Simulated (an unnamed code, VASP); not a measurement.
**SnGe: VASP beside the unnamed code**

One calculation is typed for both programs; each brings its own data sets. How far apart do they land? The cell is taken from a series of runs on this material, whose earlier steps may have relaxed, scaled, displaced or heated it; both programs get it as it stands.

Program: the unnamed code. Level of theory: plane waves, with VASP 6.6.1 beside it; PBEsol. Results are calculated unless marked as measured.

## (1) Starting point

The cell holds 2 atoms: 1 Ge and 1 Sn. Its edges and angles: a = 4.343 Å, b = 4.343 Å, c = 25.300 Å, α = 90.0°, β = 90.0°, γ = 120.0°. Vacuum lies along c.

## (2) the unnamed code: zone-centre phonons, PBEsol, pair 1

The unnamed code runs on its PAW soft_1 files.

Second derivatives magnify differences that forces hide, and they need a tight electronic threshold.

The input, input.yaml:

```yaml
crystal:
  lattice:
    - [4.3425388045, 0.0, 0.0]
    - [-2.1712694023, 3.7607489216, 0.0]
    - [0.0, 0.0, 25.3]
  atoms:
    - { symbol: Ge, position: [0.3333333333, 0.6666666667, 0.4096941457] }
    - { symbol: Sn, position: [0.6666666667, 0.3333333333, 0.3808196883] }
  periodic: [true, true, false]
kpoints:
  mp_grid: { grid: [9, 9, 1] }
hamiltonian:
  xc: pbesol
  pseudopotentials: { kind: paw, paw: { folder: soft_1 }, xc_functional: pbe }
scf:
  occupations: { method: gaussian, width: 0.01 }
output:
  eigenvalues: true
phonons:
  method: dfpt
```

The run is started by

```bash
> dft run input.yaml --threads 4 --pin off --max-ram 16384MiB --backend cpu --events-out ev --progress --plain --runs-dir out
```

Numbers of over 12 decimals in the logs are rounded to 6 here.

The program printed:

```text
Engine: dft, aarch64-unknown-linux-gnu
Pseudopotentials: kind: paw
Pseudopotential: Ge, paw, valence charge 14, recommended cutoff 420 eV (normal), soft_1/Ge.paw
Pseudopotential: Sn, paw, valence charge 14, recommended cutoff 420 eV (normal), soft_1/Sn.paw
Functional definition: PBEsol
  exchange = pbesol_x
  correlation = pbesol_c
Crystal: 2 atoms, lattice volume = 413.179 Å³
Basis set: ecut = 420 eV, 8095 PW (Γ), exchange–correlation on 60×60×360 points (8 copies of the dense FFT grid, shifted against one another)
Bands: 18, of which v1, the nominal top of the filled ones, is band 14 counted from 1 (13 counted from 0)
Symmetry: 6 space group operations
k-points: 25 of 81 (irreducible under 2 space group operations, time reversal used)
Non-local potential: Ge, projectors of the file, l = 0: 2, l = 1: 2, l = 2: 3, l = 3: 1
Non-local potential: Sn, projectors of the file, l = 0: 2, l = 1: 2, l = 2: 2, l = 3: 1
PAW form: soft (Blöchl's): semilocal exchange-correlation on the pseudo side does not see the compensation charge
PAW frozen core: Ge, regenerated for the run's functional, and the local potential with it (the file was generated under x = pbe(κ = 0.804, μ = 0.219515), c = pbe(β = 0.066725))
PAW frozen core: Sn, regenerated for the run's functional, and the local potential with it (the file was generated under x = pbe(κ = 0.804, μ = 0.219515), c = pbe(β = 0.066725))
PAW one-centre angular grid: Ge, 590 points (default); XC on 64 Gauss nodes
PAW one-centre angular grid: Sn, 590 points (default); XC on 64 Gauss nodes
Initial density: superposition of atomic densities (neutral atoms: chi_scale 0, normalization atom)
Initial wavefunctions: pseudopotential atomic-orbital guess
Functional: x = pbesol(κ = 0.804, μ = 0.123457), c = pbesol(β = 0.046)
iter 1 solved again at ethr=2.55e-3 eV; its pass at ethr=3.10e-3 eV (dr2=7.15e-1 eV) is discarded
SCF iter   1: F=—  HF=-10202.365890 eV  |F-HF|=—  |Δ(HF+E_count)|=         —  Δρ=1.00e-2  dr2=7.24e-1  ethr=2.55e-3  ⟨swp⟩=1.0  Hψ=4015  notcnv=0
preconditioner: auto → Resta (q_TF=auto, 1.742 Å⁻¹)  ε∞=1.4  [insulator: Δε(μ)=0.176 eV  Ē_g=8.034 eV  σ=0.010 eV  W_gap=1.00  n_scr=32 (ndim 8)  ℏωp=5.2 eV  f_vac=0.781  D(μ)=0.00/eV (n_scr^D=0)  ε∞_Penn≈1.4  vacuum switching on, ρ_ref=4.7e-3 e/Å³]
SCF iter   2: F=—  HF=-10202.225088 eV  |F-HF|=—  |Δ(HF+E_count)|=   1.41e-1  Δρ=5.16e-3  dr2=3.00e-1  ethr=2.55e-3  ⟨swp⟩=4.7  Hψ=1005  notcnv=0
SCF iter   3: F=—  HF=-10202.203368 eV  |F-HF|=—  |Δ(HF+E_count)|=   2.17e-2  Δρ=3.28e-3  dr2=2.10e-1  ethr=1.07e-3  ⟨swp⟩=4.6  Hψ=1153  notcnv=0
SCF iter   4: F=—  HF=-10202.170494 eV  |F-HF|=—  |Δ(HF+E_count)|=   3.29e-2  Δρ=8.91e-4  dr2=2.14e-3  ethr=7.49e-4  ⟨swp⟩=3.8  Hψ=913  notcnv=0
SCF iter   5: F=—  HF=-10202.170655 eV  |F-HF|=—  |Δ(HF+E_count)|=   1.61e-4  Δρ=2.51e-4  dr2=2.14e-4  ethr=7.65e-6  ⟨swp⟩=3.8  Hψ=1117  notcnv=0
SCF iter   6: F=—  HF=-10202.170715 eV  |F-HF|=—  |Δ(HF+E_count)|=   5.97e-5  Δρ=7.80e-5  dr2=2.22e-5  ethr=7.65e-7  ⟨swp⟩=2.8  Hψ=957  notcnv=0
SCF iter   7: F=—  HF=-10202.170726 eV  |F-HF|=—  |Δ(HF+E_count)|=   1.16e-5  Δρ=1.14e-5  dr2=6.54e-7  ethr=7.94e-8  ⟨swp⟩=3.4  Hψ=904  notcnv=0
SCF iter   8: F=—  HF=-10202.170755 eV  |F-HF|=—  |Δ(HF+E_count)|=   2.87e-5  Δρ=3.59e-6  dr2=7.43e-8  ethr=2.34e-9  ⟨swp⟩=2.7  Hψ=864  notcnv=0
SCF iter   9: F=—  HF=-10202.170755 eV  |F-HF|=—  |Δ(HF+E_count)|=   1.13e-7  Δρ=1.43e-6  dr2=8.07e-9  ethr=2.65e-10  ⟨swp⟩=3.0  Hψ=908  notcnv=0
SCF iter  10: F=—  HF=-10202.170755 eV  |F-HF|=—  |Δ(HF+E_count)|=   4.25e-9  Δρ=2.18e-7  dr2=1.26e-10  ethr=2.88e-11  ⟨swp⟩=3.4  Hψ=973  notcnv=0
SCF iter  11: F=-10202.170755 eV  HF=-10202.170755 eV  |F-HF|=7.28e-12  |Δ(HF+E_count)|=  3.22e-10  Δρ=3.06e-8  dr2=9.14e-12  ethr=1.00e-12  ⟨swp⟩=9.7  Hψ=3257  notcnv=0
SCF 1 converged in 11 iterations: F = -10202.170755 eV  dr2 = 9.14e-12
  greatest PAW one-centre occupation: 0.998 electrons in one spin orbital (limit 2), on the Ge atom at site 0 (counted from 0), in its partial waves of l = 2
DFPT response loops at Γ: preconditioner auto → none (the input reference at scf.mixing.eps_inf says where Resta's filter doesn't serve); β = 0.50; Broyden in place of MSR1
SCF converged after 11 iterations
Free energy (F): -10202.170755 eV
Harris-Foulkes:  -10202.170755 eV  (|F-HF|=7.28e-12)
Internal energy: -10202.170755 eV  (E = F + TS)
E sigma→0 (E₀):  -10202.170755 eV
Fermi energy:    -4.411685 eV
--- Per-component energies (eV) ---
  E_band       = -615.384526
  E_kinetic    = 258.947506
  E_local      = -27831.308933  (includes V_loc(G=0)·N_el)
  E_nonlocal   = 364.109265
  E_hartree    = 13673.414998
  E_xc         = -194.168375
  E_vxc        = -143.228341  (∫ρ·V_xc dr)
  E_paw        = -6265.741451  (= ΣΔE_a)
  E_vpaw       = -610.734376  (= ΣTr[D̂ρ^β])
  E_aug_tail   = 0.000306  (compensation charges beyond the density's cutoff)
  E_ewald      = 9791.373151
  E_core_change = 1.202777  (= ΣΔE_core)
  E_smearing   = -0.000000  (= −TS)
  E_closure    = 0.000000  (closes the sum)
  Σ components = -10202.170755   (vs F -10202.170755, Δ=0.00e0)
--- Band table (eV; the first three rows and the last of 25) ---
  k-point 0: bands = [... 10 lower, -14.7611, -7.7102, -4.8109, -4.8109, -4.2400, -2.1273, -0.8576, -0.8576]
  k-point 1: bands = [... 10 lower, -14.6429, -7.8789, -5.8790, -5.0507, -3.1300, -2.0936, -0.9789, -0.4244]
  k-point 2: bands = [... 10 lower, -14.2947, -8.7371, -6.2923, -5.5274, -2.8198, -2.1776, -0.4093, 0.2940]
  k-point 24: bands = [... 10 lower, -13.4269, -10.3999, -6.9750, -5.6086, -3.1619, -0.8300, -0.3014, 0.4969]
--- Phonons (Γ-DFPT): 4 representative perturbations + reference, on 25 of 81 k-points (Σ response iterations 14) ---
  k mesh reduced under 2 symmetry operations, with k and −k counted as one. Each operation leaves every solved perturbation unchanged. A smaller set is not used because it would not reduce the number of displacements times k-points to solve
  ASR residual: 1.174e-4 → 0.000e0 eV/Å²; symmetrization residual: 3.810e-5 eV/Å²
  ASR residual per site (eV/Å²): 5.66e-5 1.17e-4
  Γ frequencies (cm⁻¹): 0.00 0.00 0.00 140.65 228.01 228.01
  non-analytic LO–TO correction: not included (Born effective charges unavailable; polar crystals: no LO–TO splitting at Γ)
```

Wall time 28 s (4 threads of Arm Neoverse V1, shared host); peak memory 1.2 GiB.

Reading the cycles: dr2 is the Hartree energy of the density residual (eV), the measure of convergence; HF is the Harris–Foulkes estimate of the energy, which meets the free energy F at convergence.

[end of part 1 of 3]

[Lines on the potential files, build, host, timing and source positions are cut from VASP's logs without a mark.]

[Logs are printed without paths, hosts, clocks, repeated set-up lines and the standing remarks that a program may print on its own settings, such as how far it seeks lower states.]

[Hosts, paths, dates, database ids (printed as entryN), source tags and the programs' standing remarks are cut or masked in the printed files.]

[VASP runs that did not converge can be left out without a line of their own.]
